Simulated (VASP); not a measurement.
# Al8N in VASP: a series of runs

Al8N is run at these levels: PBE; tasks: single point, relaxation of the atoms.

Everything below comes from runs of VASP 6.6.1. Logs are shortened: lines on timing, memory, paths and dates and some standing lists are left out, and cuts for length are marked.

## (1) The cell of the first run

The cell holds a slab with vacuum, 9 atoms: a = 2.854 Å, b = 2.854 Å, c = 31.975 Å, α = 90.00°, β = 90.00°, γ = 120.00°.

## (2) Single point, PBE

File INCAR:

```
PREC = Accurate
ENCUT = 520
EDIFF = 1E-6
ISMEAR = 0
SIGMA = 0.1
LREAL = False
LASPH = True
NELM = 60
ALGO = Normal
ISIF = 2
LWAVE = False
LCHARG = False
LDIPOL = True
IDIPOL = 3
DIPOL = 0.5 0.5 0.417
GGA = PE
NBANDS = 24
```

File KPOINTS:

```
regular mesh
0
Gamma
  9 9 1
```

File POSCAR:

```
Al8N
1.0
    2.8535431553      0.0000000000      0.0000000000
   -1.4267715776      2.4712408633      0.0000000000
    0.0000000000      0.0000000000     31.9749291745
Al N
8 1
Direct
    0.3333333333      0.6666666667      0.1250980097
    0.0000000000      0.0000000000      0.1984481219
    0.6666666667      0.3333333333      0.2717982342
    0.0000000000      0.0000000000      0.3451483464
    0.3333333333      0.6666666667      0.4179223923
    0.0000000000      0.0000000000      0.4916598226
    0.6666666667      0.3333333333      0.5654146322
    0.0000000000      0.0000000000      0.6403432221
    0.0000000000      0.0000000000      0.6978027735
```

Potentials or basis: VASP PAW PBE potentials, release 64 (Al, N).

Command:

```
> cat potpaw_PBE.64/Al/POTCAR potpaw_PBE.64/N/POTCAR > POTCAR
> mpirun -np 1 vasp_std > vasp.out
```

OUTCAR:

```text
PREC = Accurate
   ENCUT = 520
   EDIFF = 1E-6
   ISMEAR = 0
   LREAL = False
   LASPH = True
   NELM = 60
   ISIF = 2
   GGA = PE

 ion  position               nearest neighbor table
   1  0.333  0.667  0.125-   2 2.87   2 2.87   2 2.87
   2  0.000  0.000  0.198-   1 2.87   1 2.87   1 2.87   3 2.87   3 2.87   3 2.87
   3  0.667  0.333  0.272-   4 2.87   4 2.87   4 2.87   2 2.87   2 2.87   2 2.87
   4  0.000  0.000  0.345-   5 2.85   5 2.85   5 2.85   3 2.87   3 2.87   3 2.87
   5  0.333  0.667  0.418-   4 2.85   4 2.85   4 2.85   6 2.88   6 2.88   6 2.88
   6  0.000  0.000  0.492-   5 2.88   5 2.88   5 2.88   7 2.88   7 2.88   7 2.88
   7  0.667  0.333  0.565-   6 2.88   6 2.88   6 2.88   8 2.91   8 2.91   8 2.91
   8  0.000  0.000  0.640-   9 1.84   7 2.91   7 2.91   7 2.91
   9  0.000  0.000  0.698-   8 1.84

  LATTYP: Found a hexagonal cell.
 ALAT       =     2.8535431553
 C/A-ratio  =    11.2053427736

  Lattice vectors:

 A1 = (   2.8535431553,   0.0000000000,   0.0000000000)
 A2 = (  -1.4267715776,   2.4712408633,   0.0000000000)
 A3 = (   0.0000000000,   0.0000000000,  31.9749291745)

Analysis of symmetry for initial positions (statically):
=====================================================================
 Subroutine PRICEL returns:
 Original cell was already a primitive cell.

 Routine SETGRP: Setting up the symmetry group for a
 hexagonal supercell.

 Subroutine GETGRP returns: Found  6 space group operations
 (whereof  6 operations were pure point group operations)
 out of a pool of 24 trial point group operations.

The static configuration has the point symmetry C_3v.

Analysis of symmetry for dynamics (positions and initial velocities):
=====================================================================
 Subroutine PRICEL returns:
 Original cell was already a primitive cell.

 Routine SETGRP: Setting up the symmetry group for a
 hexagonal supercell.

 Subroutine GETGRP returns: Found  6 space group operations
 (whereof  6 operations were pure point group operations)
 out of a pool of 24 trial point group operations.

The dynamic configuration has the point symmetry C_3v.

 Subroutine INISYM returns: Found  6 space group operations
 (whereof  6 operations are pure point group operations),
 and found     1 'primitive' translations

----------------------------------------------------------------------------------------

                                     Primitive cell

  volume of cell :     225.4806

  direct lattice vectors                    reciprocal lattice vectors
     2.853543155  0.000000000  0.000000000     0.350441520  0.202327506  0.000000000
    -1.426771578  2.471240863  0.000000000     0.000000000  0.404655012  0.000000000
     0.000000000  0.000000000 31.974929175     0.000000000  0.000000000  0.031274502

  length of vectors
     2.853543155  2.853543155 31.974929175     0.404655012  0.404655012  0.031274502

  position of ions in fractional coordinates (direct lattice)
     0.333333333  0.666666667  0.125098010
     0.000000000  0.000000000  0.198448122
     0.666666667  0.333333333  0.271798234
     0.000000000  0.000000000  0.345148346
     0.333333333  0.666666667  0.417922392
     0.000000000  0.000000000  0.491659823
     0.666666667  0.333333333  0.565414632
     0.000000000  0.000000000  0.640343222
     0.000000000  0.000000000  0.697802774

  ion indices of the primitive-cell ions
   primitive index   ion index
                 1           1
                 2           2
                 3           3
                 4           4
                 5           5
                 6           6
                 7           7
                 8           8
                 9           9

----------------------------------------------------------------------------------------

 KPOINTS: regular mesh

Automatic generation of k-mesh.
 Grid dimensions read from file:
 generate k-points for:    9    9    1

 Generating k-lattice:

  Cartesian coordinates                     Fractional coordinates (reciprocal lattice)
     0.038937947  0.022480834  0.000000000     0.111111111 -0.000000000  0.000000000
     0.000000000  0.044961668  0.000000000     0.000000000  0.111111111  0.000000000
     0.000000000  0.000000000  0.031274502     0.000000000  0.000000000  1.000000000

  Length of vectors
     0.044961668  0.044961668  0.031274502

  Shift w.r.t. Gamma in fractional coordinates (k-lattice)
     0.000000000  0.000000000  0.000000000

 Subroutine IBZKPT returns following result:
 ===========================================

 Found     12 irreducible k-points:

 Following reciprocal coordinates:
            Coordinates               Weight
  0.000000  0.000000  0.000000      1.000000
  0.111111  0.000000  0.000000      6.000000
  0.222222  0.000000  0.000000      6.000000
  0.333333  0.000000  0.000000      6.000000
  0.444444  0.000000  0.000000      6.000000
  0.111111  0.111111  0.000000      6.000000
[... 36 lines left out ...]
   NUPDOWN=      -1.0000    fix difference up-down
   EMIN   =  10.00;   EMAX   =-10.00  energy-range for DOS
   EFERMI =   0.00;   METHOD = LEGACY
   ISMEAR =     0;   SIGMA  =   0.10  broadening in eV -4-tet -1-fermi 0-gaus
   EFERMI_NEDOS =   21; number of points for ismear=-14 and -15
   IALGO  =     38    algorithm
   IMIX   =      4    mixing-type and parameters
     AMIX     =   0.40;   BMIX     =  1.00
     AMIX_MAG =   1.60;   BMIX_MAG =  1.00
  volume/ion in A,a.u.               =      25.05       169.07
  Fermi-wavevector in a.u.,A,eV,Ry     =   0.826363  1.561601  9.291101  0.682877
  Thomas-Fermi vector in A             =   1.938382
   LORBIT       =      0    0 simple, 1 ext, 2 COOP (PROOUT), +10 PAW based schemes
   GGA     = PE    functional components
   LHFCALC =     F    Hartree Fock is set to
   AEXX    =    0.0000 exact exchange contribution
   IVDW    =     0    specifies the selected vdW correction
   LEPSILON=     F    determine dielectric tensor
   LRPA    =     F    only Hartree local field effects (RPA)
 non-spin polarized calculation
 Gauss-broadening in eV      SIGMA  =   0.10
  energy-cutoff  :      520.00
  volume of cell :      225.48
 maximum number of plane-waves:      6109
 NGX is ok and might be reduce to    24

 number of electron      28.9999999 magnetization

 dipolmoment           0.000000      0.000000      0.173172 electrons x Angstroem

 Free energy of the ion-electron system (eV)
  ---------------------------------------------------
  ext. energy  EPLUGINS =         0.00000000
  ---------------------------------------------------
  free energy    TOTEN  =       -33.92049192 eV

  energy without entropy =      -33.89188260  energy(sigma->0) =      -33.90618726

 E-fermi :   2.3439     XC(G=0):  -6.9471

 val. band max:        2.3119838958   @ k =   0.1111   0.1111   0.0000
 cond. band min:       2.3504639704   @ k =   0.4444   0.0000   0.0000
 fundamental gap:      0.0384800747
 Fermi energy:         2.3439108718

 k-point     1 :       0.0000    0.0000    0.0000
  band No.  band energies     occupation
      1     -11.5324      2.00000
      2      -8.6656      2.00000
      3      -8.3451      2.00000
      4      -7.8584      2.00000
      5      -7.1275      2.00000
      6      -6.2820      2.00000
[... 16 lines left out ...]
     23      12.2272      0.00000
     24      13.1795      0.00000

 k-point     2 :       0.1111    0.0000    0.0000
  band No.  band energies     occupation
      1     -11.3838      2.00000
      2      -8.3671      2.00000
      3      -8.0478      2.00000
      4      -7.5629      2.00000
      5      -6.8343      2.00000
      6      -5.9918      2.00000
[... 16 lines left out ...]
     23      10.2220      0.00000
     24      10.7948      0.00000
[... 241 lines left out ...]
     23       3.9149      0.00000
     24       4.3184      0.00000

 k-point    12 :       0.3333    0.3333    0.0000
  band No.  band energies     occupation
      1      -9.7860      2.00000
      2      -0.9235      2.00000
      3      -0.7941      2.00000
      4      -0.7936      2.00000
      5      -0.6522      2.00000
      6      -0.5523      2.00000
[... 16 lines left out ...]
     23       3.7182      0.00000
     24       3.9342      0.00000

------------------------ aborting loop because EDIFF is reached ----------------------------------------

 vacuum level on the upper side and lower side of the slab       (xc-potential included)         2.176        -2.194

  FORCE on cell =-STRESS in cart. coord.  units (eV):
  Direction    XX          YY          ZZ          XY          YZ          ZX
  --------------------------------------------------------------------------------------
  -------------------------------------------------------------------------------------
  Total       -2.2697009     -2.2697009      0.0660912     -0.0000000     -0.0000000      0.0000000
  in kB      -16.1276135    -16.1276135      0.4696187     -0.0000000     -0.0000000      0.0000000
  external PRESSURE =     -10.5952028 kB  Pullay stress =       0.0000000 kB

 VOLUME and BASIS-vectors are now :
 -----------------------------------------------------------------------------
  energy-cutoff  :      520.00
  volume of cell :      225.48
      direct lattice vectors                 reciprocal lattice vectors
     2.853543155  0.000000000  0.000000000     0.350441520  0.202327506  0.000000000
    -1.426771578  2.471240863  0.000000000     0.000000000  0.404655012  0.000000000
     0.000000000  0.000000000 31.974929175     0.000000000  0.000000000  0.031274502

 POSITION                                       TOTAL-FORCE (eV/Angst)
 -----------------------------------------------------------------------------------
     -0.00000      1.64749      4.00000         0.000000      0.000000     -0.120726
      0.00000      0.00000      6.34536        -0.000000      0.000000      0.043148
      1.42677      0.82375      8.69073        -0.000000     -0.000000      0.031872
      0.00000      0.00000     11.03609         0.000000      0.000000     -0.024600
     -0.00000      1.64749     13.36304         0.000000      0.000000      0.187916
      0.00000      0.00000     15.72079        -0.000000      0.000000     -0.144313
      1.42677      0.82375     18.07909         0.000000      0.000000      0.229247
      0.00000      0.00000     20.47493        -0.000000      0.000000     -0.226480
      0.00000      0.00000     22.31219         0.000000      0.000000      0.023937
 -----------------------------------------------------------------------------------
    total drift:                                0.000000     -0.000000     -0.000230

  FREE ENERGIE OF THE ION-ELECTRON SYSTEM (eV)
  ---------------------------------------------------
  free  energy   TOTEN  =       -33.9204919233 eV

  energy  without entropy=      -33.8918826031  energy(sigma->0) =      -33.90618726

 vacuum level on the upper side and lower side of the slab        10.848         6.402
```

Run time: 2.2 min. Hardware: 1 thread of Intel Xeon Platinum 8488C (Sapphire Rapids), shared host; peak memory 0.38 GiB.

What came out:

- Free energy: -33.9205 eV
- Largest force: 0.229 eV/Å
- Band gap on the k mesh: zero (an odd number of electrons rules out a gap without spin polarisation)

Forces in eV/Å, atoms in the order of the input:
```
Al   0.000  0.000 -0.121
Al   0.000  0.000  0.043
Al   0.000  0.000  0.032
Al   0.000  0.000 -0.025
Al   0.000  0.000  0.188
Al   0.000  0.000 -0.144
Al   0.000  0.000  0.229
Al   0.000  0.000 -0.226
N    0.000  0.000  0.024
```

## (3) Single point, PBE

File INCAR:

```
SYSTEM = Al8N
ALGO     = Normal         ! electronic algorithm
DIPOL    = 0.5 0.5 0.412
EDIFF    = 1E-6           ! SCF threshold, eV
ENCUT    = 520            ! plane-wave cutoff, eV
GGA      = PE             ! functional
IDIPOL   = 3            
ISIF     = 2              ! what is computed and relaxed
ISMEAR   = 0              ! smearing method
LASPH    = .TRUE.         ! aspherical terms in the spheres
LCHARG   = .FALSE.        ! write CHGCAR
LDIPOL   = .TRUE.       
LREAL    = .FALSE.        ! projectors in reciprocal space
LWAVE    = .FALSE.        ! write WAVECAR
NBANDS   = 24             ! bands
NELM     = 80             ! most SCF steps
PREC     = Accurate       ! precision mode
SIGMA    = 0.1            ! smearing width, eV
```

File KPOINTS:

```
k-points
0
G
  9 9 1
  0 0 0
```

Changes to POSCAR since step 2:

```diff
@@ -16,2 +16,2 @@
     0.0000000000      0.0000000000      0.6403432221
-    0.0000000000      0.0000000000      0.6978027735
+    0.3333333333      0.6666666667      0.6533985477
```

Potentials or basis: VASP PAW PBE potentials, release 64 (Al, N).

Command:

```
> cat potpaw_PBE.64/Al/POTCAR potpaw_PBE.64/N/POTCAR > POTCAR
> mpirun -np 1 vasp_std > vasp.out
```

It took 1.9 min on 1 thread of Intel Xeon Platinum 8488C (Sapphire Rapids), shared host; peak memory 0.38 GiB.

It converged, with:

```yaml
Free_energy: -38.0024 eV
Largest_force: 0.760 eV/Å
Band_gap_on_the_k_mesh: zero (an odd number of electrons rules out a gap without spin polarisation)
```

Forces in eV/Å, atoms in the order of the input:
```
Al   0.000  0.000 -0.009
Al   0.000  0.000  0.032
Al   0.000  0.000 -0.081
Al   0.000  0.000 -0.022
Al   0.000  0.000  0.176
Al   0.000  0.000 -0.170
Al   0.000  0.000 -0.685
Al   0.000  0.000  0.760
N    0.000  0.000  0.000
```

Levels at points of the mesh, in eV from the Fermi level:
| k point | band 10 | band 11 | band 12 | band 13 | band 14 | band 15 | band 16 | band 17 | band 18 | band 19 |
| --- | --- | --- | --- | --- | --- | --- | --- | --- | --- | --- |
| (0.00, 0.00, 0.00) | -3.11 | -1.67 | -1.07 | -1.07 | -0.06 | 1.68 | 3.25 | 4.29 | 5.43 | 5.85 |

## (4) Single point, PBE

File INCAR:

```
PREC = Accurate
ENCUT = 520
EDIFF = 1E-6
ISMEAR = 0
SIGMA = 0.1
LREAL = F
LASPH = T
NELM = 60
ALGO = Normal
ISIF = 2
LWAVE = F
LCHARG = T
LDIPOL = T
IDIPOL = 3
DIPOL = 0.5 0.5 0.412
GGA = PE
LELF = T
LVHAR = T
LVACPOTAV = T
NBANDS = 24
```

File KPOINTS:

```
regular mesh
0
Gamma
  9 9 1
```

Changes to POSCAR since step 3:

```diff
@@ -16,2 +16,2 @@
     0.0000000000      0.0000000000      0.6403432221
-    0.3333333333      0.6666666667      0.6533985477
+    0.6666666667      0.3333333333      0.6513500340
```

Command:

```
> cat potpaw_PBE.64/Al/POTCAR potpaw_PBE.64/N/POTCAR > POTCAR
> mpirun -np 1 vasp_std > vasp.out
```

It took 1.9 min on 1 thread of Intel Xeon Platinum 8488C (Sapphire Rapids), shared host; peak memory 0.38 GiB.

The run converged. Its results:

| Quantity | Value |
| --- | --- |
| Free energy | -38.2555 eV |
| Largest force | 0.296 eV/Å |
| Band gap on the k mesh | zero (an odd number of electrons rules out a gap without spin polarisation) |

Forces in eV/Å, atoms in the order of the input:
```
Al   0.000  0.000 -0.032
Al   0.000  0.000  0.025
Al   0.000  0.000 -0.080
Al   0.000  0.000 -0.051
Al   0.000  0.000  0.229
Al   0.000  0.000 -0.183
Al   0.000  0.000 -0.209
Al   0.000  0.000  0.296
N    0.000  0.000  0.006
```

Levels at points of the mesh, in eV from the Fermi level:
```
           k point  band 12  band 13  band 14  band 15  band 16  band 17
(0.00, 0.00, 0.00)    -1.82    -1.77    -0.08     1.70     3.27     4.21
```

## (5) Relaxation of the atoms, PBE

File INCAR:

```
PREC     = Accurate       # precision mode
ENCUT    = 520            # plane-wave cutoff, eV
EDIFF    = 1E-6           # SCF threshold, eV
ISMEAR   = 0              # smearing method
SIGMA    = 0.1            # smearing width, eV
LREAL    = F              # projectors in reciprocal space
LASPH    = T              # aspherical terms in the spheres
NELM     = 80             # most SCF steps
ALGO     = Normal         # electronic algorithm
ISIF     = 2              # what is computed and relaxed
LWAVE    = F              # write WAVECAR
LCHARG   = F              # write CHGCAR
LDIPOL   = T            
IDIPOL   = 3            
DIPOL    = 0.5 0.5 0.413
GGA      = PE             # functional
IBRION   = 2              # ionic algorithm
NSW      = 36             # ionic steps
EDIFFG   = -0.025         # ionic threshold
```

File KPOINTS:

```
Automatic mesh
0
Gamma
  9 9 1
```

File POSCAR:

```
Al8N
1.0
    2.8535431553      0.0000000000      0.0000000000
   -1.4267715776      2.4712408633      0.0000000000
    0.0000000000      0.0000000000     31.9749291745
Al N
8 1
Selective dynamics
Direct
    0.3333333333      0.6666666667      0.1250980097  F F F
    0.0000000000      0.0000000000      0.1984481219  F F F
    0.6666666667      0.3333333333      0.2717982342  F F F
    0.0000000000      0.0000000000      0.3451483464  F F F
    0.3333333333      0.6666666667      0.4179223923  F F F
    0.0000000000      0.0000000000      0.4916598226  F F F
    0.6666666667      0.3333333333      0.5654146322  F F F
    0.0000000000      0.0000000000      0.6403432221  F F F
    0.3333333333      0.6666666667      0.6648646072  F F T
```

Command:

```
> cat potpaw_PBE.64/Al/POTCAR potpaw_PBE.64/N/POTCAR > POTCAR
> mpirun -np 1 vasp_std > vasp.out
```

It took 12 min on 1 thread of Intel Xeon (Emerald Rapids), shared host; peak memory 0.4 GiB.

The run converged. Its results:

```yaml
Free_energy: -38.0024 eV
Energy_gained_by_relaxing: 50.7 meV/atom
Ionic_steps: 5
```

Step by step:
```tsv
step	energy change (eV)	largest force on free atoms (eV/Å)	pressure (GPa)
1	0.0000	2.2120	1.74
2	-0.2111	1.7795	2.70
3	-0.4460	0.3461	5.32
4	-0.4565	0.0496	4.94
5	-0.4567	0.0027	4.88
```

Final structure:
```xyz
9
Lattice="2.8535 0.0000 0.0000 -1.4268 2.4712 0.0000 0.0000 0.0000 31.9749" Properties=species:S:1:pos:R:3 pbc="T T T"
Al    0.0000    1.6475    4.0000
Al    0.0000    0.0000    6.3454
Al    1.4268    0.8237    8.6907
Al    0.0000    0.0000   11.0361
Al    0.0000    1.6475   13.3630
Al    0.0000    0.0000   15.7208
Al    1.4268    0.8237   18.0791
Al    0.0000    0.0000   20.4749
N     0.0000    1.6475   20.8927
```

Levels at points of the mesh, in eV from the Fermi level:
```csv
k point,band 11,band 12,band 13,band 14,band 15,band 16,band 17,band 18
"(0.00, 0.00, 0.00)",-1.67,-1.06,-1.06,-0.06,1.68,3.25,4.30,5.44
```

Caveat: the highest band isn't always empty, so the run may have too few bands.

## (6) Overview

| task | cell | atoms held fixed (from 0) | atoms held along some axes (from 0) | gap on the mesh (eV) | largest force (eV/Å) |
| --- | --- | --- | --- | --- | --- |
| single point | a = 2.854, b = 2.854, c = 31.975 Å, angles 90.0, 90.0, 120.0°, 9 atoms, atomic positions A | - | - | none | 0.23 |
| single point | a = 2.854, b = 2.854, c = 31.975 Å, angles 90.0, 90.0, 120.0°, 9 atoms, atomic positions B | - | - | none | 0.76 |
| single point | a = 2.854, b = 2.854, c = 31.975 Å, angles 90.0, 90.0, 120.0°, 9 atoms, atomic positions C | - | - | none | 0.30 |
| relaxation of the atoms | atoms relaxed from a = 2.854, b = 2.854, c = 31.975 Å, angles 90.0, 90.0, 120.0°, 9 atoms, atomic positions D | [0, 1, 2, 3, 4, 5, 6, 7] | atom 8 along a and b | - | - |

Alike in all rows: level PBE; potentials or basis VASP PAW PBE potentials, release 64 (Al, N); no spin polarisation; k mesh 9 × 9 × 1; cutoff (eV) 520; smearing gaussian 0.1 eV.

Caveats: the highest band isn't always empty, so the run may have too few bands (at least some runs).

Absolute energies hang on the potentials; compare differences alone.

The gap in the log of VASP goes by the Fermi energy; the results here count the filled bands.

Follow-up:

The output of one of the VASP runs behind these results (Al8N, PBE, 9×9×1 mesh) holds a warning:

```
Your highest band is occupied at some k-points! Unless you are
performing a calculation for an insulator or semiconductor, without
unoccupied bands, you have included TOO FEW BANDS!! Please increase
the parameter NBANDS in file INCAR to ensure that the highest band
is unoccupied at all k-points. It is always recommended to include
a few unoccupied bands to accelerate the convergence of
molecular-dynamics runs (even for insulators or semiconductors),
since the presence of unoccupied bands improves wavefunction
prediction and helps to suppress 'band-crossings'.
```

With 19 bands the highest one wasn't always empty. A run without an empty band can't tell whether further states should be occupied, and if they should, its results are off.

So the calculation was run again with this line in the INCAR, and nothing else changed:

```
NBANDS = 27
```

The warning no longer appears.

|  | first run | second run |
| --- | --- | --- |
| energy per atom, σ → 0 (eV) | -4.2212 | -4.2212 |
| pressure (GPa) | 4.88 | 4.88 |

Here the values hardly move, which could only be known by checking.

Both runs used VASP 6.6.1, the later one in a build with local bug fixes. The second took 8.0 min on one core of an Intel Xeon 6975P-C, on a shared host.
